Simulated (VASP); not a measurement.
Runs of VASP 6.6.1 on Si3Sb. The structure is that of space group Pm-3m (No. 221), or close to it. The cells are those of the table. 

| task | cell | k mesh | cutoff (eV) | gap on the mesh (eV) | pressure (GPa) | relaxed volume (Å³/atom) |
| --- | --- | --- | --- | --- | --- | --- |
| relaxation of cell and atoms | relaxed from a = 4.139 Å, 4 atoms | 4 × 4 × 4 | 600 | - | 0.0 | 18.79 |
| single point | a = 4.139 Å, 4 atoms | 4 × 4 × 4 | 520 | none | 5.2 | - |
| relaxation of cell and atoms | relaxed from a = 4.220 Å, 4 atoms | 12 × 12 × 12 | 600 | - | 0.1 | (a) |
| single point | a = 4.220 Å, 4 atoms | 4 × 4 × 4 | 520 | none | 0.0 | - |
| single point | a = 4.209 Å, 4 atoms | 12 × 12 × 12 | 520 | none | 0.0 | - |

Alike in all rows: level PBE; potentials or basis VASP PAW PBE potentials, release 64 (Si, Sb); no spin polarisation; smearing gaussian 0.1 eV.

Q: Estimate the missing entries.

A: (a) 18.62.

Caveats: some runs use coarse meshes; spin-orbit coupling is left out, which moves the levels of the heavy elements; the bands computed are all filled at some k points, so no gap is given (some runs).

A k mesh can miss the band edges, and the runs leave out spin-orbit coupling on Sb.

A gap of «none» marks levels without a gap at the run's occupations.

Wall-clock times with 4 atoms in the input: PBE single point (3 runs), 7.5 to 37 s each; PBE cell relaxation (2 runs), 18 to 59 s each. They ran on one MPI rank of Intel Xeon Platinum 8488C (Sapphire Rapids). Launch command: `mpirun -np 1 vasp_std > vasp.out`. Each time covers all that its run computed. The hosts were shared with other jobs, which can slow a run.

Follow-up:

There is a warning in the output of one of the VASP runs behind these results (Si3Sb, PBE, 4×4×4 mesh):

```
Your highest band is occupied at some k-points! Unless you are
performing a calculation for an insulator or semiconductor, without
unoccupied bands, you have included TOO FEW BANDS!! Please increase
the parameter NBANDS in file INCAR to ensure that the highest band
is unoccupied at all k-points. It is always recommended to include
a few unoccupied bands to accelerate the convergence of
molecular-dynamics runs (even for insulators or semiconductors),
since the presence of unoccupied bands improves wavefunction
prediction and helps to suppress 'band-crossings'.
```

With 12 bands the highest one wasn't always empty. A run without an empty band can't tell whether further states should be occupied, and if they should, its results are off.

So the calculation was run again with this line in the INCAR, and nothing else changed:

```
NBANDS = 18
```

The warning no longer appears.

|  | first run | second run |
| --- | --- | --- |
| relaxed volume per atom (Å³) | 18.79 | 18.79 |
| relaxed length of the first cell vector (Å) | 4.220 | 4.220 |

Here the values hardly move, which could only be known by checking.

Both runs used VASP 6.6.1, the later one in a build with local bug fixes. The second took 32 s on one core of an Intel Xeon Platinum 8375C, on a shared host.
